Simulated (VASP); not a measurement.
# Cu2O (Pn-3m) in VASP: G0W0 quasiparticle levels with PBE

Aim: the G0W0 quasiparticle levels of Cu2O with PBE.

Program: VASP 6.6.1. These are calculated values, not measurements. Logs are shortened: lines on timing, memory, paths and dates and some standing lists are left out, and cuts for length are marked.

## (1) The cell of the first run

It takes space group Pn-3m (No. 224, cubic). Conventional cell: a = 4.270 Å, b = 4.270 Å, c = 4.270 Å, α = 90.00°, β = 90.00°, γ = 90.00°. Within 2.5 Å of Cu (site symmetry -3m) lie 2 O at 1.85 Å. Within 2.5 Å of O (site symmetry -43m) lie 4 Cu at 1.85 Å.

## (2) G0W0 quasiparticle levels, PBE

POSCAR reads:

```
Cu2O
1.0
    4.2700000000      0.0000000000      0.0000000000
    0.0000000000      4.2700000000      0.0000000000
    0.0000000000      0.0000000000      4.2700000000
Cu O
4 2
Direct
    0.2500000000      0.2500000000      0.2500000000
    0.2500000000      0.7500000000      0.7500000000
    0.7500000000      0.2500000000      0.7500000000
    0.7500000000      0.7500000000      0.2500000000
    0.0000000000      0.0000000000      0.0000000000
    0.5000000000      0.5000000000      0.5000000000
```

INCAR.step1 reads:

```
PREC     = Accurate       # precision mode
ENCUT    = 500            # plane-wave cutoff, eV
EDIFF    = 1E-8           # SCF threshold, eV
ISMEAR   = 0              # smearing method
SIGMA    = 0.01           # smearing width, eV
LREAL    = False          # projectors in reciprocal space
LASPH    = True           # aspherical terms in the spheres
NELM     = 60             # most SCF steps
ALGO     = Normal         # electronic algorithm
LWAVE    = True           # write WAVECAR
LCHARG   = False          # write CHGCAR
GGA      = PE             # functional
```

INCAR.step2 reads:

```
PREC     = Accurate       # precision mode
ENCUT    = 500            # plane-wave cutoff, eV
EDIFF    = 1E-8           # SCF threshold, eV
ISMEAR   = 0              # smearing method
SIGMA    = 0.01           # smearing width, eV
LREAL    = False          # projectors in reciprocal space
LASPH    = True           # aspherical terms in the spheres
NELM     = 1              # most SCF steps
ALGO     = Exact          # electronic algorithm
LWAVE    = True           # write WAVECAR
LCHARG   = False          # write CHGCAR
GGA      = PE             # functional
NBANDS   = 376            # bands
LOPTICS  = True           # frequency-dependent dielectric function
ISTART   = 1
```

INCAR.step3 reads:

```
PREC     = Accurate       # precision mode
ENCUT    = 500            # plane-wave cutoff, eV
EDIFF    = 1E-8           # SCF threshold, eV
ISMEAR   = 0              # smearing method
SIGMA    = 0.01           # smearing width, eV
LREAL    = False          # projectors in reciprocal space
LASPH    = True           # aspherical terms in the spheres
ALGO     = EVGW0          # electronic algorithm
LWAVE    = False          # write WAVECAR
LCHARG   = False          # write CHGCAR
GGA      = PE             # functional
NELMGW   = 1            
NBANDS   = 376            # bands
ENCUTGW  = 113.3          # cutoff of the response function
NOMEGA   = 48             # frequency points
PRECFOCK = Fast         
ISTART   = 1            
NBANDSGW = 36
```

KPOINTS reads:

```
regular mesh
0
Gamma
  2 2 2
```

Potentials or basis: VASP PAW PBE potentials, release 64 (Cu_GW, O_GW).

Launch:

```sh
$ cat potpaw_PBE.64/Cu_GW/POTCAR potpaw_PBE.64/O_GW/POTCAR > POTCAR
$ cp INCAR.step1 INCAR
$ mpirun -np 1 vasp_std > vasp.out
$ cp INCAR.step2 INCAR
$ mpirun -np 1 vasp_std > vasp.out
$ cp INCAR.step3 INCAR
$ mpirun -np 1 vasp_std > vasp.out
```

OUTCAR:

```text
PREC = Accurate
   ENCUT = 500
   EDIFF = 1E-8
   ISMEAR = 0
   LREAL = False
   LASPH = True
   GGA = PE
   NELMGW = 1
   ENCUTGW = 113.3
   PRECFOCK = Fast
   ISTART = 1

 ion  position               nearest neighbor table
   1  0.250  0.250  0.250-   5 1.85   6 1.85
   2  0.250  0.750  0.750-   5 1.85   6 1.85
   3  0.750  0.250  0.750-   5 1.85   6 1.85
   4  0.750  0.750  0.250-   5 1.85   6 1.85
   5  0.000  0.000  0.000-   1 1.85   2 1.85   3 1.85   4 1.85
   6  0.500  0.500  0.500-   1 1.85   2 1.85   3 1.85   4 1.85

  LATTYP: Found a simple cubic cell.
 ALAT       =     4.2700000000

  Lattice vectors:

 A1 = (   4.2700000000,   0.0000000000,   0.0000000000)
 A2 = (   0.0000000000,   4.2700000000,   0.0000000000)
 A3 = (   0.0000000000,   0.0000000000,   4.2700000000)

Analysis of symmetry for initial positions (statically):
=====================================================================
 Subroutine PRICEL returns:
 Original cell was already a primitive cell.

 Routine SETGRP: Setting up the symmetry group for a
 simple cubic supercell.

 Subroutine GETGRP returns: Found 48 space group operations
 (whereof 24 operations were pure point group operations)
 out of a pool of 48 trial point group operations.

The static configuration has the point symmetry T_d .
 The point group associated with its full space group is O_h .

Analysis of symmetry for dynamics (positions and initial velocities):
=====================================================================
 Subroutine PRICEL returns:
 Original cell was already a primitive cell.

 Routine SETGRP: Setting up the symmetry group for a
 simple cubic supercell.

 Subroutine GETGRP returns: Found 48 space group operations
 (whereof 24 operations were pure point group operations)
 out of a pool of 48 trial point group operations.

The dynamic configuration has the point symmetry T_d .
 The point group associated with its full space group is O_h .

 Subroutine INISYM returns: Found 48 space group operations
 (whereof 24 operations are pure point group operations),
 and found     1 'primitive' translations

----------------------------------------------------------------------------------------

                                     Primitive cell

  volume of cell :      77.8545

  direct lattice vectors                    reciprocal lattice vectors
[... 44 lines left out ...]

 Subroutine IBZKPT returns following result:
 ===========================================

 Found      4 irreducible k-points:

 Following reciprocal coordinates:
            Coordinates               Weight
  0.000000  0.000000  0.000000      1.000000
  0.500000  0.000000  0.000000      3.000000
  0.500000  0.500000  0.000000      3.000000
  0.500000  0.500000  0.500000      1.000000
   k-points           NKPTS =      4   k-points in BZ     NKDIM =      8   number of bands    NBANDS=    376
   number of dos      NEDOS =    301   number of ions     NIONS =      6
   total plane-waves  NPLWV =  32768
   dimension x,y,z NGX =    32 NGY =   32 NGZ =   32
   dimension x,y,z NGXF=    64 NGYF=   64 NGZF=   64
   ions per type =               4   2
   NGX,Y,Z   is equivalent  to a cutoff of  12.46, 12.46, 12.46 a.u.
   NGXF,Y,Z  is equivalent  to a cutoff of  24.92, 24.92, 24.92 a.u.
 SYSTEM =  unknown system
   PREC   = accura    normal or accurate (medium, high low for compatibility)
   ISTART =      1    job   : 0-new  1-cont  2-samecut
   ICHARG =      0    charge: 1-file 2-atom 10-const
   ISPIN  =      1    spin polarized calculation?
   LNONCOLLINEAR =      F non collinear calculations
   LSORBIT =      F    spin-orbit coupling
   LASPH  =      T    aspherical Exc in radial PAW
   ENCUT  =  500.0 eV  36.75 Ry    6.06 a.u.   7.79  7.79  7.79*2*pi/ulx,y,z
   NELM   =     60;   NELMIN=  2; NELMDL=  0     # of ELM steps
   EDIFF  = 0.1E-07   stopping-criterion for ELM
   LREAL  =      F    real-space projection
   EDIFFG = 0.1E-06   stopping-criterion for IOM
   NSW    =      0    number of steps for IOM
   IBRION =     -1    ionic relax: 0-MD 1-quasi-New 2-CG
   NFREE  =      0    steps in history (QN), initial steepest desc. (CG)
   ISIF   =      0    stress and relaxation
   ISYM   =      3    0-nonsym 1-usesym 2-fastsym
   POTIM  = 0.5000    time-step for ionic-motion
   TEBEG  =    0.0;   TEEND  =   0.0 temperature during run
   PSTRESS=    0.0 pullay stress
   NELECT =      56.0000    total number of electrons
   NUPDOWN=      -1.0000    fix difference up-down
   EMIN   =  10.00;   EMAX   =-10.00  energy-range for DOS
   EFERMI =   0.00;   METHOD = LEGACY
   ISMEAR =     0;   SIGMA  =   0.01  broadening in eV -4-tet -1-fermi 0-gaus
   EFERMI_NEDOS =   21; number of points for ismear=-14 and -15
   IALGO  =     38    algorithm
   IMIX   =      4    mixing-type and parameters
     AMIX     =   0.40;   BMIX     =  1.00
     AMIX_MAG =   1.60;   BMIX_MAG =  1.00
  volume/ion in A,a.u.               =      12.98        87.56
  Fermi-wavevector in a.u.,A,eV,Ry     =   1.466818  2.771885 29.273693  2.151556
  Thomas-Fermi vector in A             =   2.582510
   LORBIT       =      0    0 simple, 1 ext, 2 COOP (PROOUT), +10 PAW based schemes
   GGA     = PE    functional components
   LHFCALC =     T    Hartree Fock is set to
   PRECFOCK=fast      Normal, Fast or Accurate (Low or Medium for compatibility)
   ENCUT4O =  -1.0   cutoff for four orbital integrals eV
   NKREDX  =     1    reduce k-point grid by
   NKREDY  =     1    reduce k-point grid by
   NKREDZ  =     1    reduce k-point grid by
   AEXX    =    1.0000 exact exchange contribution
   HFSCREEN=    0.0000 screening length (either q_TF or 0.3 A-1)
   HFSCREENC=   0.0000 screening length for correlation (either q_TF or 0.3 A-1)
   ENCUTFOCK=  -1.0 apply spherical cutoff to Coloumb kernel
   IVDW    =     0    specifies the selected vdW correction
   LEPSILON=     F    determine dielectric tensor
   LRPA    =     F    only Hartree local field effects (RPA)
   LRPAFORCE           =     F    calculate RPA forces
   ENCUTGW             = 113.3    cutoff for response function in eV
   ENCUTGWSOFT         =  90.6    soft cutoff for Coulomb kernel in GW response function in eV
   ENCUTLF             =  -1.0    cutoff for local field effects
   NELMGW              =     1    number of iterations in solving QP/BSE equation
   NELMHF              =     1    number of iterations in the inner HF iteration
   NKREDLFX            =     1    NKREDLFY  =   1   NKREDLFZ  =   1
 non-spin polarized calculation
 Gauss-broadening in eV      SIGMA  =   0.01
  energy-cutoff  :      500.00
  volume of cell :       77.85
 maximum number of plane-waves:      2000
 NGX is ok and might be reduce to    32
  NGX = 18; NGY = 18; NGZ = 18
   NGX = 15   NGY = 15   NGZ = 15
 maximum number of plane-waves:       228
 NGX is ok and might be reduce to    16

 QP shifts <psi_nk| G(iteration)W_0 |psi_nk>: iteration 1
 for sc-GW calculations column KS-energies equals QP-energies in previous step
 and V_xc(KS)=  KS-energies - (<T + V_ion + V_H > + <T+V_H+V_ion>^1  + <V_x>^1)

 k-point   1 :       0.0000    0.0000    0.0000
  band No.  KS-energies  QP-energies   sigma(KS)   V_xc(KS)     V^pw_x(r,r')   Z            occupation Imag(sigma)

      1     -16.6829     -17.6002     -20.7731     -19.2584     -30.8141       0.6056       2.0000       0.9852
      2     -15.9523     -16.9600     -21.4871     -19.8875     -31.2945       0.6300       2.0000       0.8721
      3      -3.7835      -4.0106     -17.7386     -17.3859     -24.6520       0.6438       2.0000       0.6566
      4      -3.7835      -4.0106     -17.7386     -17.3859     -24.6520       0.6438       2.0000       0.6566
      5      -3.7835      -4.0106     -17.7386     -17.3859     -24.6520       0.6438       2.0000       0.6566
      6      -1.4659      -1.9080     -12.5590     -11.9054     -17.5707       0.6763       2.0000       0.5826
[... 148 lines left out ...]
     35      10.4328      10.4052     -10.0788     -10.0424      -4.6029       0.7575       0.0000      -0.3333
     36      11.0022      11.5281     -12.0802     -12.7791      -5.8296       0.7526       0.0000      -0.4788
```

OUTCAR.step2:

```text
PREC = Accurate
   ENCUT = 500
   EDIFF = 1E-8
   ISMEAR = 0
   LREAL = False
[... 723 lines left out ...]
     0.00000    31.13336    31.13336    31.13336    -0.00000    -0.00000    -0.00000
     2.02448     0.90794     0.90794     0.90794    -0.00000    -0.00000    -0.00000
     4.04896     2.99642     2.99642     2.99642    -0.00000    -0.00000    -0.00000
     6.07344    -2.75244    -2.75244    -2.75244    -0.00000    -0.00000    -0.00000
     8.09793    -0.25605    -0.25605    -0.25605    -0.00000    -0.00000    -0.00000
    10.12241    -0.09585    -0.09585    -0.09585    -0.00000    -0.00000    -0.00000
[... 92 lines left out ...]
   198.39918     0.97079     0.97079     0.97079     0.00000     0.00000     0.00000
   200.42366     0.97150     0.97150     0.97150     0.00000     0.00000     0.00000
```

Wall time 5.4 min (1 thread of AMD EPYC 7R13, shared host); peak memory 0.82 GiB.

What came out:

- Band gap on the k mesh, mean-field level: 0.52 eV, direct
- Quasiparticle gap: 1.24 eV
- Least direct quasiparticle gap: 1.24 eV

Mean-field levels at points of the mesh, in eV from the valence-band top:
```tsv
k point	band 25	band 26	band 27	band 28	band 29	band 30	band 31	band 32
(0.00, 0.00, 0.00)	-1.58	0.00	0.00	0.00	0.52	1.19	1.19	7.86
(0.50, 0.00, 0.00)	-1.18	-1.18	-0.39	-0.39	2.25	2.25	4.16	4.16
(0.50, 0.50, 0.00)	-1.20	-1.20	-0.65	-0.65	1.87	1.87	3.83	3.83
(0.50, 0.50, 0.50)	-0.97	-0.58	-0.58	-0.58	2.41	2.41	2.41	4.85
```

Caveat: the k points lie up to 0.74 Å⁻¹ apart; screening cutoff and mesh are small and nothing is extrapolated, so the quasiparticle values aren't converged.

Checking the settings:

The output of the VASP run above holds a warning:

```
Automatic setting of frequency mesh for GW failed. Frequency mesh
properly not suitable for determining QP energies. Consider
increasing number of kpoints.
```

The frequency grid, with NOMEGA = 48 and OMEGAMAX left to VASP, is too coarse for a Kohn–Sham gap of 0.52 eV. The warning speaks of k-points, but it appears when OMEGAMAX/NOMEGA is more than about half the Kohn–Sham gap, and a denser frequency grid ends it on the same k mesh.

The run was repeated with these lines in the INCAR, all else as before:

```
NOMEGA = 128
OMEGAMAX = 30
```

The warning no longer appears. A third run, with NOMEGA = 224, tests whether that is enough.

|  | first run | second run | third run |
| --- | --- | --- | --- |
| quasiparticle gap (eV) | 1.24 | 1.21 | 1.20 |

Here the coarse grid did little harm: the three gaps lie within 0.04 eV. That could only be known by checking. The k mesh, the bands and the response cutoff are unchanged, so this says nothing about their convergence.

All runs used VASP 6.6.1, the later ones in a build with local bug fixes that don't change this comparison. The second took 210 s on one core of an Intel Xeon Platinum 8259CL, on a shared host.
